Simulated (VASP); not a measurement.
# Mg2Si (Fm-3m) in VASP: a series of runs, part 2 of 2

VASP 6.6.1.

## 3. G0W0 quasiparticle levels, PBE

POSCAR

```
Mg2Si                                   
1.0
    0.0000000000      3.1796925105      3.1796925105
    3.1796925105      0.0000000000      3.1796925105
    3.1796925105      3.1796925105     -0.0000000000
  Si              Mg            
     1     2
Direct
     0.0000000000000000    0.0000000000000000    0.0000000000000000
     0.2500000000000000    0.2500000000000000    0.2500000000000000
     0.7500000000000000    0.7500000000000000    0.7500000000000000
```

INCAR.step1

```
SYSTEM = Mg2Si
  PREC = Accurate
  ENCUT = 400
  EDIFF = 1E-8
  ISMEAR = 0
  SIGMA = 0.01
  LREAL = .False.
  LASPH = .True.
  NELM = 60
  ALGO = Fast
  LWAVE = .True.
  LCHARG = .False.
  GGA = PE
  KPAR = 4
```

INCAR.step2

```
SYSTEM = Mg2Si
  PREC = Accurate
  ENCUT = 400
  EDIFF = 1E-8
  ISMEAR = 0
  SIGMA = 0.01
  LREAL = .False.
  LASPH = .True.
  NELM = 1
  ALGO = Exact
  LWAVE = .True.
  LCHARG = .False.
  GGA = PE
  NBANDS = 268
  LOPTICS = .True.
  ISTART = 1
  KPAR = 4
```

INCAR.step3

```
SYSTEM = Mg2Si
  PREC = Accurate
  ENCUT = 400
  EDIFF = 1E-8
  ISMEAR = 0
  SIGMA = 0.01
  LREAL = .False.
  LASPH = .True.
  ALGO = EVGW0
  LWAVE = .False.
  LCHARG = .False.
  GGA = PE
  NELMGW = 1
  NBANDS = 268
  ENCUTGW = 150
  NOMEGA = 60
  PRECFOCK = Fast
  ISTART = 1
  NBANDSGW = 12
  KPAR = 4
```

KPOINTS

```
regular mesh
0
Gamma
  4 4 4
  0 0 0
```

Potentials or basis: VASP PAW PBE potentials, release 64 (Si_GW, Mg_GW).

The run is started by

```bash
> cat potpaw_PBE.64/Si_GW/POTCAR potpaw_PBE.64/Mg_GW/POTCAR > POTCAR
> cp INCAR.step1 INCAR
> mpirun -np 4 vasp_std > vasp.out
> cp INCAR.step2 INCAR
> mpirun -np 4 vasp_std > vasp.out
> cp INCAR.step3 INCAR
> mpirun -np 4 vasp_std > vasp.out
```

OUTCAR:

```text
SYSTEM = Mg2Si
   PREC = Accurate
   ENCUT = 400
   EDIFF = 1E-8
   ISMEAR = 0
   LREAL = .False.
   LASPH = .True.
   GGA = PE
   NELMGW = 1
   ENCUTGW = 150
   PRECFOCK = Fast
   ISTART = 1

 ion  position               nearest neighbor table
   1  0.000  0.000  0.000-   3 2.75   3 2.75   3 2.75   2 2.75   2 2.75   2 2.75   3 2.75   2 2.75

   2  0.250  0.250  0.250-   1 2.75   1 2.75   1 2.75   1 2.75
   3  0.750  0.750  0.750-   1 2.75   1 2.75   1 2.75   1 2.75

  LATTYP: Found a face centered cubic cell.
 ALAT       =     6.3593850210

  Lattice vectors:

 A1 = (   0.0000000000,   3.1796925105,   3.1796925105)
 A2 = (   3.1796925105,   0.0000000000,   3.1796925105)
 A3 = (   3.1796925105,   3.1796925105,   0.0000000000)

Analysis of symmetry for initial positions (statically):
=====================================================================
 Subroutine PRICEL returns:
 Original cell was already a primitive cell.

 Routine SETGRP: Setting up the symmetry group for a
 face centered cubic supercell.

 Subroutine GETGRP returns: Found 48 space group operations
 (whereof 48 operations were pure point group operations)
 out of a pool of 48 trial point group operations.

The static configuration has the point symmetry O_h .

Analysis of symmetry for dynamics (positions and initial velocities):
=====================================================================
 Subroutine PRICEL returns:
 Original cell was already a primitive cell.

 Routine SETGRP: Setting up the symmetry group for a
 face centered cubic supercell.

 Subroutine GETGRP returns: Found 48 space group operations
 (whereof 48 operations were pure point group operations)
 out of a pool of 48 trial point group operations.

The dynamic configuration has the point symmetry O_h .

 Subroutine INISYM returns: Found 48 space group operations
 (whereof 48 operations are pure point group operations),
 and found     1 'primitive' translations

----------------------------------------------------------------------------------------

                                     Primitive cell

  volume of cell :      64.2962

  direct lattice vectors                    reciprocal lattice vectors
     0.000000000  3.179692510  3.179692510    -0.157247909  0.157247909  0.157247909
     3.179692510  0.000000000  3.179692510     0.157247909 -0.157247909  0.157247909
     3.179692510  3.179692510  0.000000000     0.157247909  0.157247909 -0.157247909

  length of vectors
     4.496764273  4.496764273  4.496764273     0.272361369  0.272361369  0.272361369

  position of ions in fractional coordinates (direct lattice)
     0.000000000  0.000000000  0.000000000
     0.250000000  0.250000000  0.250000000
     0.750000000  0.750000000  0.750000000

  ion indices of the primitive-cell ions
   primitive index   ion index
                 1           1
                 2           2
                 3           3

[... 25 lines left out ...]

 Following reciprocal coordinates:
            Coordinates               Weight
  0.000000  0.000000  0.000000      1.000000
  0.250000  0.000000  0.000000      8.000000
  0.500000  0.000000  0.000000      4.000000
  0.250000  0.250000  0.000000      6.000000
  0.500000  0.250000  0.000000     24.000000
 -0.250000  0.250000  0.000000     12.000000
  0.500000  0.500000  0.000000      3.000000
 -0.250000  0.500000  0.250000      6.000000
   k-points           NKPTS =      8   k-points in BZ     NKDIM =     64   number of bands    NBANDS=    268
   number of dos      NEDOS =    301   number of ions     NIONS =      3
   total plane-waves  NPLWV =  27000
   dimension x,y,z NGX =    30 NGY =   30 NGZ =   30
   dimension x,y,z NGXF=    60 NGYF=   60 NGZF=   60
   ions per type =               1   2
   NGX,Y,Z   is equivalent  to a cutoff of  11.09, 11.09, 11.09 a.u.
   NGXF,Y,Z  is equivalent  to a cutoff of  22.18, 22.18, 22.18 a.u.
 SYSTEM =  Mg2Si
   PREC   = accura    normal or accurate (medium, high low for compatibility)
   ISTART =      1    job   : 0-new  1-cont  2-samecut
   ICHARG =      0    charge: 1-file 2-atom 10-const
   ISPIN  =      1    spin polarized calculation?
   LNONCOLLINEAR =      F non collinear calculations
   LSORBIT =      F    spin-orbit coupling
   LASPH  =      T    aspherical Exc in radial PAW
   ENCUT  =  400.0 eV  29.40 Ry    5.42 a.u.   7.33  7.33  7.33*2*pi/ulx,y,z
   NELM   =     60;   NELMIN=  2; NELMDL=  0     # of ELM steps
   EDIFF  = 0.1E-07   stopping-criterion for ELM
   LREAL  =      F    real-space projection
   EDIFFG = 0.1E-06   stopping-criterion for IOM
   NSW    =      0    number of steps for IOM
   IBRION =     -1    ionic relax: 0-MD 1-quasi-New 2-CG
   NFREE  =      0    steps in history (QN), initial steepest desc. (CG)
   ISIF   =      0    stress and relaxation
   ISYM   =      3    0-nonsym 1-usesym 2-fastsym
   POTIM  = 0.5000    time-step for ionic-motion
   TEBEG  =    0.0;   TEEND  =   0.0 temperature during run
   PSTRESS=    0.0 pullay stress
   NELECT =       8.0000    total number of electrons
   NUPDOWN=      -1.0000    fix difference up-down
   EMIN   =  10.00;   EMAX   =-10.00  energy-range for DOS
   EFERMI =   0.00;   METHOD = LEGACY
   ISMEAR =     0;   SIGMA  =   0.01  broadening in eV -4-tet -1-fermi 0-gaus
   EFERMI_NEDOS =   21; number of points for ismear=-14 and -15
   IALGO  =     38    algorithm
   IMIX   =      4    mixing-type and parameters
     AMIX     =   0.40;   BMIX     =  1.00
     AMIX_MAG =   1.60;   BMIX_MAG =  1.00
  volume/ion in A,a.u.               =      21.43       144.63
  Fermi-wavevector in a.u.,A,eV,Ry     =   0.817290  1.544455  9.088195  0.667964
  Thomas-Fermi vector in A             =   1.927712
   LORBIT       =      0    0 simple, 1 ext, 2 COOP (PROOUT), +10 PAW based schemes
   GGA     = PE    functional components
   LHFCALC =     T    Hartree Fock is set to
   PRECFOCK=fast      Normal, Fast or Accurate (Low or Medium for compatibility)
   ENCUT4O =  -1.0   cutoff for four orbital integrals eV
   NKREDX  =     1    reduce k-point grid by
   NKREDY  =     1    reduce k-point grid by
   NKREDZ  =     1    reduce k-point grid by
   AEXX    =    1.0000 exact exchange contribution
   HFSCREEN=    0.0000 screening length (either q_TF or 0.3 A-1)
   HFSCREENC=   0.0000 screening length for correlation (either q_TF or 0.3 A-1)
   ENCUTFOCK=  -1.0 apply spherical cutoff to Coloumb kernel
   IVDW    =     0    specifies the selected vdW correction
   LEPSILON=     F    determine dielectric tensor
   LRPA    =     F    only Hartree local field effects (RPA)
   LRPAFORCE           =     F    calculate RPA forces
   ENCUTGW             = 150.0    cutoff for response function in eV
   ENCUTGWSOFT         = 120.0    soft cutoff for Coulomb kernel in GW response function in eV
   ENCUTLF             =  -1.0    cutoff for local field effects
   NELMGW              =     1    number of iterations in solving QP/BSE equation
   NELMHF              =     1    number of iterations in the inner HF iteration
   NKREDLFX            =     1    NKREDLFY  =   1   NKREDLFZ  =   1
 non-spin polarized calculation
 Gauss-broadening in eV      SIGMA  =   0.01
  energy-cutoff  :      400.00
  volume of cell :       64.30
 maximum number of plane-waves:      1211
 NGX is ok and might be reduce to    30
  NGX = 16; NGY = 16; NGZ = 16
   NGX = 15   NGY = 15   NGZ = 15
 maximum number of plane-waves:       290

 QP shifts <psi_nk| G(iteration)W_0 |psi_nk>: iteration 1
 for sc-GW calculations column KS-energies equals QP-energies in previous step
 and V_xc(KS)=  KS-energies - (<T + V_ion + V_H > + <T+V_H+V_ion>^1  + <V_x>^1)

 k-point   1 :       0.0000    0.0000    0.0000
  band No.  KS-energies  QP-energies   sigma(KS)   V_xc(KS)     V^pw_x(r,r')   Z            occupation Imag(sigma)

      1      -5.5983      -5.9451      -9.9095      -9.3645     -15.3545       0.6364       2.0000       0.9386
      2       3.5068       3.0171     -10.6549      -9.9812     -11.2264       0.7269       2.0000      -0.0873
      3       3.5068       3.0171     -10.6549      -9.9812     -11.2264       0.7269       2.0000      -0.0873
      4       3.5068       3.0171     -10.6549      -9.9812     -11.2264       0.7269       2.0000      -0.0873
      5       5.3499       5.3879      -8.7589      -8.8101      -4.6529       0.7434       0.0000      -0.1510
      6       6.0337       6.0686      -8.2979      -8.3455      -4.3141       0.7349       0.0000      -0.1433
      7       6.0337       6.0686      -8.2979      -8.3455      -4.3141       0.7349       0.0000      -0.1433
      8       6.0337       6.0686      -8.2979      -8.3455      -4.3141       0.7349       0.0000      -0.1433
      9       9.1160       9.1351      -8.4139      -8.4405      -3.5105       0.7214       0.0000      -0.2173
     10       9.1160       9.1351      -8.4139      -8.4405      -3.5105       0.7214       0.0000      -0.2173
     11       9.8862      10.0509      -7.7540      -7.9789      -2.3397       0.7320       0.0000      -0.3653
     12      10.7443      10.6630      -7.4155      -7.3011      -1.9833       0.7111       0.0000      -0.4100
[... 100 lines left out ...]
      1      -3.5573      -3.9153     -10.8269     -10.3047     -15.3522       0.6855       2.0000       0.5386
      2      -0.1088      -0.5632      -9.4243      -8.7637     -11.5705       0.6879       2.0000       0.0100
      3      -0.1088      -0.5632      -9.4243      -8.7637     -11.5705       0.6879       2.0000       0.0100
      4       0.8367       0.3330      -9.2472      -8.5420     -10.7036       0.7143       2.0000      -0.0461
      5       6.1578       6.0407      -8.5358      -8.3777      -4.5043       0.7408       0.0000      -0.1557
      6       7.0306       7.0835      -8.6542      -8.7269      -4.2229       0.7277       0.0000      -0.1748
      7       7.0306       7.0835      -8.6542      -8.7269      -4.2229       0.7277       0.0000      -0.1748
      8       7.3661       7.3347      -8.0683      -8.0252      -3.3949       0.7274       0.0000      -0.1970
      9      11.9063      11.8187      -8.8769      -8.7524      -2.8668       0.7031       0.0000      -0.5444
     10      11.9063      11.8187      -8.8769      -8.7524      -2.8668       0.7031       0.0000      -0.5444
     11      11.9246      11.9677      -9.3304      -9.3920      -3.4805       0.7006       0.0000      -0.4603
     12      13.8860      13.8394      -9.0916      -9.0247      -2.9624       0.6960       0.0000      -0.6308
```

Wall time 44 s (4 MPI ranks of Intel Xeon 6975P-C (Granite Rapids), shared host); peak memory 0.6 GiB.

What came out:

```
Band gap on the k mesh, mean-field level : 0.18 eV, indirect (least direct gap 1.84 eV)
Quasiparticle gap                        : 0.56 eV
Least direct quasiparticle gap           : 2.37 eV
```

Mean-field levels at points of the mesh, in eV from the valence-band top:
```
           k point  band 2  band 3  band 4  band 5  band 6  band 7
(0.00, 0.00, 0.00)    0.00    0.00    0.00    1.84    2.53    2.53
(0.50, 0.00, 0.00)   -4.77   -0.71   -0.71    1.22    2.51    2.51
(0.50, 0.50, 0.00)   -4.45   -1.95   -1.95    0.18    0.36    7.88
```

Caveat: the k mesh is coarse (spacing up to 0.43 Å⁻¹), so the values aren't converged; screening cutoff and mesh are small and nothing is extrapolated, so the quasiparticle values aren't converged. A k mesh can miss the band edges.

A second look at the settings:

The output of the VASP run above holds a warning:

```
Automatic setting of frequency mesh for GW failed. Frequency mesh
properly not suitable for determining QP energies. Consider
increasing number of kpoints.
```

The frequency grid, with NOMEGA = 60 and OMEGAMAX left to VASP, is too coarse for a Kohn–Sham gap of 0.18 eV. The warning speaks of k-points, but it appears when OMEGAMAX/NOMEGA is more than about half the Kohn–Sham gap, and a denser frequency grid ends it on the same k mesh.

The run was repeated with these lines in the INCAR, and nothing else changed:

```
NOMEGA = 368
OMEGAMAX = 30
```

The warning no longer appears. A third run, with NOMEGA = 560, tests whether that is enough.

|  | first run | second run | third run |
| --- | --- | --- | --- |
| quasiparticle gap (eV) | 0.56 | 0.56 | 0.56 |
| least direct quasiparticle gap (eV) | 2.37 | 2.36 | 2.36 |

Here the coarse grid did no harm to the gap, which could only be known by checking. The k mesh, the bands and the response cutoff are unchanged, so this says nothing about their convergence.

All runs used VASP 6.6.1, the later ones in a build with local bug fixes that don't change this comparison. The second took 284 s on one core of an Intel Xeon 6975P-C, on a shared host.
